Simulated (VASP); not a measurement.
# Si3As (P4/mmm) in VASP: a series of runs

Runs on Si3As. Level: PBE. Tasks: relaxation of cell and atoms, single point.

Program: VASP 6.6.1. These are calculated values, not measurements. Logs are shortened: lines on timing, memory, paths and dates and some standing lists are left out, and cuts for length are marked.

### 1 The cell of the first run

It takes space group P4/mmm (No. 123, tetragonal). Conventional cell: a = 3.283 Å, b = 3.283 Å, c = 6.341 Å, α = 90.00°, β = 90.00°, γ = 90.00°. Si (site symmetry 4mm) has 4 As at 2.76 Å and 10 Si at 2.86 to 3.34 Å within 3.6 Å. Si (site symmetry 4/mmm) has 12 Si at 2.86 to 3.28 Å and 2 As at 3.17 Å within 3.8 Å. As (site symmetry 4/mmm) has 10 Si at 2.76 to 3.17 Å and 4 As at 3.28 Å within 3.6 Å.

The cell was built from a structure type or drawn by symmetry, and may not be a known phase.

### 2 Relaxation of cell and atoms, PBE

Input file INCAR:

```
PREC     = Accurate       # precision mode
ENCUT    = 600            # plane-wave cutoff, eV
EDIFF    = 1E-6           # SCF threshold, eV
ISMEAR   = 0              # smearing method
SIGMA    = 0.1            # smearing width, eV
LREAL    = F              # projectors in reciprocal space
LASPH    = T              # aspherical terms in the spheres
NELM     = 60             # most SCF steps
ALGO     = Normal         # electronic algorithm
ISIF     = 3              # what is computed and relaxed
LWAVE    = F              # write WAVECAR
LCHARG   = F              # write CHGCAR
GGA      = PE             # functional
IBRION   = 2              # ionic algorithm
NSW      = 90             # ionic steps
EDIFFG   = -0.04          # ionic threshold
```

Input file KPOINTS:

```
regular mesh
0
Gamma
  6 6 4
```

Input file POSCAR:

```
Si3As
1.0
    3.2833407800      0.0000000000      0.0000000000
    0.0000000000      3.2833407800      0.0000000000
    0.0000000000      0.0000000000      6.3406148700
Si As
3 1
Direct
    0.5000000000      0.5000000000      0.2365449100
    0.5000000000      0.5000000000      0.7634550900
    0.0000000000      0.0000000000      0.5000000000
    0.0000000000      0.0000000000      0.0000000000
```

Potentials or basis: VASP PAW PBE potentials, release 64 (Si, As).

Started as:

```sh
$ cat potpaw_PBE.64/Si/POTCAR potpaw_PBE.64/As/POTCAR > POTCAR
$ mpirun -np 1 vasp_std > vasp.out
```

OUTCAR:

```text
PREC = Accurate
   ENCUT = 600
   EDIFF = 1E-6
   ISMEAR = 0
   LREAL = F
   LASPH = T
   NELM = 60
   ISIF = 3
   GGA = PE
   IBRION = 2
   NSW = 90
   EDIFFG = -0.04

 ion  position               nearest neighbor table
   1  0.500  0.500  0.237-   4 2.76   4 2.76   4 2.76   4 2.76   3 2.86   3 2.86   3 2.86   3 2.86
                             2 3.00
   2  0.500  0.500  0.763-   4 2.76   4 2.76   4 2.76   4 2.76   3 2.86   3 2.86   3 2.86   3 2.86
                             1 3.00
   3  0.000  0.000  0.500-   1 2.86   2 2.86   1 2.86   2 2.86   1 2.86   2 2.86   1 2.86   2 2.86

   4  0.000  0.000  0.000-   1 2.76   2 2.76   1 2.76   2 2.76   1 2.76   2 2.76   1 2.76   2 2.76

  LATTYP: Found a simple tetragonal cell.
 ALAT       =     3.2833407800
 C/A-ratio  =     1.9311473572

  Lattice vectors:

 A1 = (   3.2833407800,   0.0000000000,   0.0000000000)
 A2 = (   0.0000000000,   3.2833407800,   0.0000000000)
 A3 = (   0.0000000000,   0.0000000000,   6.3406148700)

Analysis of symmetry for initial positions (statically):
=====================================================================
 Subroutine PRICEL returns:
 Original cell was already a primitive cell.

 Routine SETGRP: Setting up the symmetry group for a
 simple tetragonal supercell.

 Subroutine GETGRP returns: Found 16 space group operations
 (whereof 16 operations were pure point group operations)
 out of a pool of 16 trial point group operations.

The static configuration has the point symmetry D_4h.

Analysis of symmetry for dynamics (positions and initial velocities):
=====================================================================
 Subroutine PRICEL returns:
 Original cell was already a primitive cell.

 Routine SETGRP: Setting up the symmetry group for a
 simple tetragonal supercell.

 Subroutine GETGRP returns: Found 16 space group operations
 (whereof 16 operations were pure point group operations)
 out of a pool of 16 trial point group operations.

The dynamic configuration has the point symmetry D_4h.

 Subroutine INISYM returns: Found 16 space group operations
 (whereof 16 operations are pure point group operations),
 and found     1 'primitive' translations

----------------------------------------------------------------------------------------

                                     Primitive cell

  volume of cell :      68.3539

  direct lattice vectors                    reciprocal lattice vectors
     3.283340780  0.000000000  0.000000000     0.304567837  0.000000000  0.000000000
     0.000000000  3.283340780  0.000000000     0.000000000  0.304567837  0.000000000
     0.000000000  0.000000000  6.340614870     0.000000000  0.000000000  0.157713411

  length of vectors
     3.283340780  3.283340780  6.340614870     0.304567837  0.304567837  0.157713411

  position of ions in fractional coordinates (direct lattice)
     0.500000000  0.500000000  0.236544910
     0.500000000  0.500000000  0.763455090
     0.000000000  0.000000000  0.500000000
     0.000000000  0.000000000  0.000000000

  ion indices of the primitive-cell ions
   primitive index   ion index
                 1           1
                 2           2
                 3           3
                 4           4

----------------------------------------------------------------------------------------

 KPOINTS: regular mesh

Automatic generation of k-mesh.
 Grid dimensions read from file:
 generate k-points for:    6    6    4

 Generating k-lattice:

  Cartesian coordinates                     Fractional coordinates (reciprocal lattice)
     0.050761306  0.000000000  0.000000000     0.166666667  0.000000000  0.000000000
     0.000000000  0.050761306  0.000000000     0.000000000  0.166666667  0.000000000
     0.000000000  0.000000000  0.039428353     0.000000000  0.000000000  0.250000000

  Length of vectors
     0.050761306  0.050761306  0.039428353

  Shift w.r.t. Gamma in fractional coordinates (k-lattice)
     0.000000000  0.000000000  0.000000000

 Subroutine IBZKPT returns following result:
 ===========================================

 Found     30 irreducible k-points:

 Following reciprocal coordinates:
            Coordinates               Weight
  0.000000  0.000000  0.000000      1.000000
  0.166667  0.000000  0.000000      4.000000
  0.333333  0.000000  0.000000      4.000000
  0.500000  0.000000  0.000000      2.000000
  0.166667  0.166667  0.000000      4.000000
  0.333333  0.166667  0.000000      8.000000
[... 16 lines left out ...]
  0.333333  0.000000  0.500000      4.000000
  0.500000  0.000000  0.500000      2.000000
 [... further k-points ...]
   k-points           NKPTS =     30   k-points in BZ     NKDIM =     30   number of bands    NBANDS=     12
   number of dos      NEDOS =    301   number of ions     NIONS =      4
   total plane-waves  NPLWV =  42336
   dimension x,y,z NGX =    28 NGY =   28 NGZ =   54
   dimension x,y,z NGXF=    56 NGYF=   56 NGZF=  108
   ions per type =               3   1
   NGX,Y,Z   is equivalent  to a cutoff of  14.18, 14.18, 14.16 a.u.
   NGXF,Y,Z  is equivalent  to a cutoff of  28.35, 28.35, 28.32 a.u.
 SYSTEM =  unknown system
   PREC   = accura    normal or accurate (medium, high low for compatibility)
   ISTART =      0    job   : 0-new  1-cont  2-samecut
   ICHARG =      2    charge: 1-file 2-atom 10-const
   ISPIN  =      1    spin polarized calculation?
   LNONCOLLINEAR =      F non collinear calculations
   LSORBIT =      F    spin-orbit coupling
   LASPH  =      T    aspherical Exc in radial PAW
   ENCUT  =  600.0 eV  44.10 Ry    6.64 a.u.   6.56  6.56 12.66*2*pi/ulx,y,z
   NELM   =     60;   NELMIN=  2; NELMDL= -5     # of ELM steps
   EDIFF  = 0.1E-05   stopping-criterion for ELM
   LREAL  =      F    real-space projection
   EDIFFG = -.4E-01   stopping-criterion for IOM
   NSW    =     90    number of steps for IOM
   IBRION =      2    ionic relax: 0-MD 1-quasi-New 2-CG
   NFREE  =      1    steps in history (QN), initial steepest desc. (CG)
   ISIF   =      3    stress and relaxation
   ISYM   =      2    0-nonsym 1-usesym 2-fastsym
   POTIM  = 0.5000    time-step for ionic-motion
   TEBEG  =    0.0;   TEEND  =   0.0 temperature during run
   PSTRESS=    0.0 pullay stress
   NELECT =      17.0000    total number of electrons
   NUPDOWN=      -1.0000    fix difference up-down
   EMIN   =  10.00;   EMAX   =-10.00  energy-range for DOS
   EFERMI =   0.00;   METHOD = LEGACY
   ISMEAR =     0;   SIGMA  =   0.10  broadening in eV -4-tet -1-fermi 0-gaus
   EFERMI_NEDOS =   21; number of points for ismear=-14 and -15
   IALGO  =     38    algorithm
   IMIX   =      4    mixing-type and parameters
     AMIX     =   0.40;   BMIX     =  1.00
     AMIX_MAG =   1.60;   BMIX_MAG =  1.00
  volume/ion in A,a.u.               =      17.09       115.32
  Fermi-wavevector in a.u.,A,eV,Ry     =   1.029525  1.945519 14.421098  1.059921
  Thomas-Fermi vector in A             =   2.163576
   LORBIT       =      0    0 simple, 1 ext, 2 COOP (PROOUT), +10 PAW based schemes
   GGA     = PE    functional components
   LHFCALC =     F    Hartree Fock is set to
   AEXX    =    0.0000 exact exchange contribution
   IVDW    =     0    specifies the selected vdW correction
   LEPSILON=     F    determine dielectric tensor
   LRPA    =     F    only Hartree local field effects (RPA)
 conjugate gradient relaxation of ions
 non-spin polarized calculation
 Gauss-broadening in eV      SIGMA  =   0.10
  energy-cutoff  :      600.00
  volume of cell :       68.35
 maximum number of plane-waves:      2305
 NGX is ok and might be reduce to    28
   NGX = 13   NGY = 13   NGZ = 25

--------------------------------------- Ionic step        1  -------------------------------------------

 number of electron      17.0000000 magnetization

 Free energy of the ion-electron system (eV)
  ---------------------------------------------------
  ext. energy  EPLUGINS =         0.00000000
  ---------------------------------------------------
  free energy    TOTEN  =       -18.63426909 eV

  energy without entropy =      -18.62289111  energy(sigma->0) =      -18.62858010

------------------------ aborting loop because EDIFF is reached ----------------------------------------

  FORCE on cell =-STRESS in cart. coord.  units (eV):
  Direction    XX          YY          ZZ          XY          YZ          ZX
  --------------------------------------------------------------------------------------
  -------------------------------------------------------------------------------------
  Total       -1.4047615     -1.4047615     -2.9114833      0.0000000     -0.0000000      0.0000000
  in kB      -32.9268259    -32.9268259    -68.2435460      0.0000000     -0.0000000      0.0000000
  external PRESSURE =     -44.6990660 kB  Pullay stress =       0.0000000 kB
[... 95 lines left out ...]
  FREE ENERGIE OF THE ION-ELECTRON SYSTEM (eV)
  ---------------------------------------------------
  free  energy   TOTEN  =       -18.7312462613 eV

  energy  without entropy=      -18.7238838826  energy(sigma->0) =      -18.72756507

[... ionic steps 4 to 9 ...]

--------------------------------------- Ionic step       10  -------------------------------------------

 number of electron      17.0000001 magnetization

------------------------ aborting loop because EDIFF is reached ----------------------------------------
[... 71 lines left out ...]
--------------------------------------- Ionic step       12  -------------------------------------------

 number of electron      17.0000001 magnetization

 Free energy of the ion-electron system (eV)
  ---------------------------------------------------
  ext. energy  EPLUGINS =         0.00000000
  ---------------------------------------------------
  free energy    TOTEN  =       -18.88330030 eV

  energy without entropy =      -18.87432653  energy(sigma->0) =      -18.87881342

 E-fermi :   8.8723     XC(G=0): -10.9769

 val. band max:        8.8633222145   @ k =   0.3333   0.0000   0.5000
 cond. band min:       8.8839504418   @ k =   0.0000   0.0000   0.2500
 fundamental gap:      0.0206282272
 Fermi energy:         8.8722659665

 k-point     1 :       0.0000    0.0000    0.0000
  band No.  band energies     occupation
      1      -5.7717      2.00000
      2      -2.2003      2.00000
      3      -0.7995      2.00000
      4       6.6946      2.00000
      5       6.6946      2.00000
      6       7.0206      2.00000
      7       9.8521      0.00000
      8       9.8880      0.00000
      9      10.0732      0.00000
     10      10.0732      0.00000
     11      10.7480      0.00000
     12      11.2171      0.00000
[... 331 lines left out ...]
 k-point    24 :       0.5000    0.0000    0.5000
  band No.  band energies     occupation
      1      -2.8653      2.00000
      2      -1.3353      2.00000
      3      -0.9951      2.00000
      4      -0.1042      2.00000
      5       6.3756      2.00000
      6       6.9537      2.00000
      7       7.3895      2.00000
      8       7.6146      2.00000
      9       9.9815      0.00000
     10      10.3359      0.00000
     11      10.7507      0.00000
     12      12.0375      0.00000

 [... further k-points ...]

------------------------ aborting loop because EDIFF is reached ----------------------------------------

  FORCE on cell =-STRESS in cart. coord.  units (eV):
  Direction    XX          YY          ZZ          XY          YZ          ZX
  --------------------------------------------------------------------------------------
  -------------------------------------------------------------------------------------
  Total       -0.0262572     -0.0262572      0.0081729      0.0000000      0.0000000      0.0000000
  in kB       -0.6593118     -0.6593118      0.2052203      0.0000000      0.0000000      0.0000000
  external PRESSURE =      -0.3711344 kB  Pullay stress =       0.0000000 kB
[... 19 lines left out ...]
  FREE ENERGIE OF THE ION-ELECTRON SYSTEM (eV)
  ---------------------------------------------------
  free  energy   TOTEN  =       -18.8833002994 eV

  energy  without entropy=      -18.8743265330  energy(sigma->0) =      -18.87881342

 reached required accuracy - stopping structural energy minimisation
```

Run time: 5.6 min. Hardware: 1 thread of Intel Xeon 8259CL, shared host; peak memory 0.22 GiB.

Results:

```
Free energy                           : -18.8833 eV
Relaxed volume                        : 15.95 Å³/atom
Relaxed cell                          : a = 3.300 Å, b = 3.300 Å, c = 5.859 Å, α = 90.00°, β = 90.00°, γ = 90.00°
Space group after relaxing (to 0.1 Å) : P4/mmm (No. 123)
Energy gained by relaxing             : 62.3 meV/atom
Ionic steps                           : 12
Pressure after relaxing               : 0.0 GPa
Largest force after relaxing          : 0.009 eV/Å
```

Forces in eV/Å, atoms in the order of the input:
```
Si   0.000  0.000  0.009
Si   0.000  0.000 -0.009
Si   0.000  0.000  0.000
As   0.000  0.000  0.000
```

Step by step:
```csv
step,energy change (eV),largest force (eV/Å),pressure (GPa),volume (Å³)
1,0.0000,0.3455,-4.47,68.35
2,-0.0951,0.4572,-0.03,63.74
3,-0.0970,0.5015,0.87,63.02
4,-0.1239,0.4309,0.77,62.93
5,-0.1867,0.4715,0.98,62.67
6,-0.1866,0.5606,3.51,62.06
7,-0.2015,0.4336,1.20,62.53
8,-0.2335,0.1678,1.97,62.30
9,-0.2234,0.0090,-3.01,66.38
10,-0.2474,0.0905,-0.36,63.99
11,-0.2474,0.0921,-0.32,63.96
12,-0.2490,0.0085,-0.04,63.81
```

Final structure:
```xyz
4
Lattice="3.3002 0.0000 0.0000 0.0000 3.3002 0.0000 0.0000 0.0000 5.8586" Properties=species:S:1:pos:R:3 pbc="T T T"
Si    1.6501    1.6501    1.6474
Si    1.6501    1.6501    4.2112
Si    0.0000    0.0000    2.9293
As    0.0000    0.0000    0.0000
```

Levels at points of the mesh, in eV from the Fermi level:
```tsv
k point	band 4	band 5	band 6	band 7	band 8	band 9	band 10	band 11	band 12
(0.00, 0.00, 0.00)	-2.18	-2.18	-1.85	0.98	1.02	1.20	1.20	1.88	2.34
(0.50, 0.00, 0.00)	-6.43	-6.37	-6.36	0.52	1.14	2.98	2.99	3.20	3.32
(0.50, 0.50, 0.00)	-6.92	-5.62	-3.92	-3.91	-3.16	-3.16	-2.95	-2.31	-2.31
(0.00, 0.00, 0.50)	-4.91	-1.35	-1.35	-1.03	-1.03	-0.58	-0.29	2.37	3.89
(0.50, 0.00, 0.50)	-8.98	-2.50	-1.92	-1.48	-1.26	1.11	1.46	1.88	3.17
(0.50, 0.50, 0.50)	-6.11	-6.11	-5.75	-5.62	-5.62	0.17	0.29	0.50	2.49
```

Caveat: the highest band isn't always empty, so the run may have too few bands.

(Continued in part 2 of 2.)

Checking the settings:

There is a warning in the output of the VASP run above:

```
Your highest band is occupied at some k-points! Unless you are
performing a calculation for an insulator or semiconductor, without
unoccupied bands, you have included TOO FEW BANDS!! Please increase
the parameter NBANDS in file INCAR to ensure that the highest band
is unoccupied at all k-points. It is always recommended to include
a few unoccupied bands to accelerate the convergence of
molecular-dynamics runs (even for insulators or semiconductors),
since the presence of unoccupied bands improves wavefunction
prediction and helps to suppress 'band-crossings'.
```

With 12 bands the highest one wasn't always empty. A run without an empty band can't tell whether further states should be occupied, and if they should, its results are off.

So the calculation was run again with this line in the INCAR, all else as before:

```
NBANDS = 18
```

The warning no longer appears.

|  | first run | second run |
| --- | --- | --- |
| energy per atom, σ → 0 (eV) | -4.7197 | -4.7197 |
| relaxed volume per atom (Å³) | 15.95 | 15.95 |
| relaxed length of the first cell vector (Å) | 3.300 | 3.300 |
| relaxed length of the third cell vector (Å) | 5.859 | 5.859 |

Here the values hardly move, which could only be known by checking.

Both runs used VASP 6.6.1, the later one in a build with local bug fixes. The second took 129 s on one core of an Intel Xeon 6975P-C, on a shared host.
